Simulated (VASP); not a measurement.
Eu3Si: single point with PBE+U

Eu3Si:

```
CELL_PARAMETERS angstrom
4.93304 0.00000 0.00000
0.00000 4.93304 0.00000
0.00000 0.00000 4.93304
ATOMIC_POSITIONS crystal
Eu 0.00000 0.50000 0.50000
Eu 0.50000 0.50000 0.00000
Eu 0.50000 0.00000 0.50000
Si 0.00000 0.00000 0.00000
```

```yaml
Program: VASP 6.6.1
Task: single point
Functional: PBE
Potentials_or_basis: VASP PAW PBE potentials, release 64 (Eu, Si)
Cutoff: 520 eV
k_mesh: 6 × 6 × 6
Occupations: gaussian, width 0.05 eV
Spin: collinear spin
Starting_moments: "[7.8, 7.8, 7.8, -0.19] μB"
Hubbard_terms: Eu f U = 6.0 eV
```

The pressure is 1.1 GPa, the net moment is 21.70 μB per cell and the site moments are Eu +6.80; Si -0.09 μB. The valence electrons inside the program's atomic spheres are Eu 14.94; Si 1.57.

Levels at points of the mesh, in eV from the Fermi level:
Spin up:
```
           k point  band 35  band 36  band 37  band 38  band 39  band 40
(0.00, 0.00, 0.00)    -1.57    -0.72    -0.72    -0.31    -0.31    -0.31
(0.50, 0.00, 0.00)    -1.59    -1.15    -0.87    -0.87     0.33     0.92
(0.50, 0.50, 0.00)    -1.60    -1.57    -1.14    -0.38     0.71     0.73
(0.50, 0.50, 0.50)    -1.32    -1.32    -1.32    -0.63    -0.63    -0.63
```
Spin down:
| k point | band 13 | band 14 | band 15 | band 16 | band 17 | band 18 | band 19 | band 20 | band 21 | band 22 |
| --- | --- | --- | --- | --- | --- | --- | --- | --- | --- | --- |
| (0.00, 0.00, 0.00) | -7.15 | -2.11 | -0.02 | -0.02 | 0.16 | 0.16 | 0.16 | 0.67 | 0.67 | 0.67 |
| (0.50, 0.00, 0.00) | -6.45 | -2.81 | -0.76 | -0.76 | -0.50 | 1.33 | 1.58 | 2.50 | 2.88 | 2.88 |
| (0.50, 0.50, 0.00) | -6.28 | -1.84 | -1.84 | -1.23 | 0.65 | 1.57 | 1.57 | 2.06 | 2.88 | 2.92 |
| (0.50, 0.50, 0.50) | -6.60 | -0.60 | -0.60 | -0.60 | -0.31 | -0.31 | -0.31 | 3.07 | 3.30 | 3.30 |

Eigenvalues of the final occupation matrices:
```csv
site,spin,trace,eigenvalues
site 1 f,1,6.80,0.97 0.97 0.97 0.97 0.97 0.97 0.97
site 1 f,2,0.00,0.00 0.00 0.00 0.00 0.00 0.00 0.00
site 2 f,1,6.80,0.97 0.97 0.97 0.97 0.97 0.97 0.97
site 2 f,2,0.00,0.00 0.00 0.00 0.00 0.00 0.00 0.00
site 3 f,1,6.80,0.97 0.97 0.97 0.97 0.97 0.97 0.97
site 3 f,2,0.00,0.00 0.00 0.00 0.00 0.00 0.00 0.00
```

Wall time 7 min on 1 thread of Intel(R) Xeon(R) Platinum 8488C (Sapphire Rapids) (shared host), peak memory 0.38 GiB.

Caveat: the highest band isn't always empty, so the run may have too few bands; spin-orbit coupling is left out, which moves the levels of the heavy elements.

Refining the calculation:

There is a warning in the output of the VASP run above:

```
Your highest band is occupied at some k-points! Unless you are
performing a calculation for an insulator or semiconductor, without
unoccupied bands, you have included TOO FEW BANDS!! Please increase
the parameter NBANDS in file INCAR to ensure that the highest band
is unoccupied at all k-points. It is always recommended to include
a few unoccupied bands to accelerate the convergence of
molecular-dynamics runs (even for insulators or semiconductors),
since the presence of unoccupied bands improves wavefunction
prediction and helps to suppress 'band-crossings'.
```

With 40 bands the highest one wasn't always empty. A run without an empty band can't tell whether further states should be occupied, and if they should, its results are off.

The run was repeated with this line in the INCAR, and nothing else changed:

```
NBANDS = 56
```

The warning no longer appears.

|  | first run | second run |
| --- | --- | --- |
| pressure (GPa) | 1.14 | 1.18 |
| size of the cell's net moment (μB) | 21.70 | 21.70 |

Here the values hardly move, which could only be known by checking.

Both runs used VASP 6.6.1, the later one in a build with local bug fixes. The second took 228 s on one core of an Intel Xeon 6975P-C, on a shared host.

The run was started with:

```sh
cat potpaw_PBE.64/Eu/POTCAR potpaw_PBE.64/Si/POTCAR > POTCAR
mpirun -np 1 vasp_std > vasp.out
```
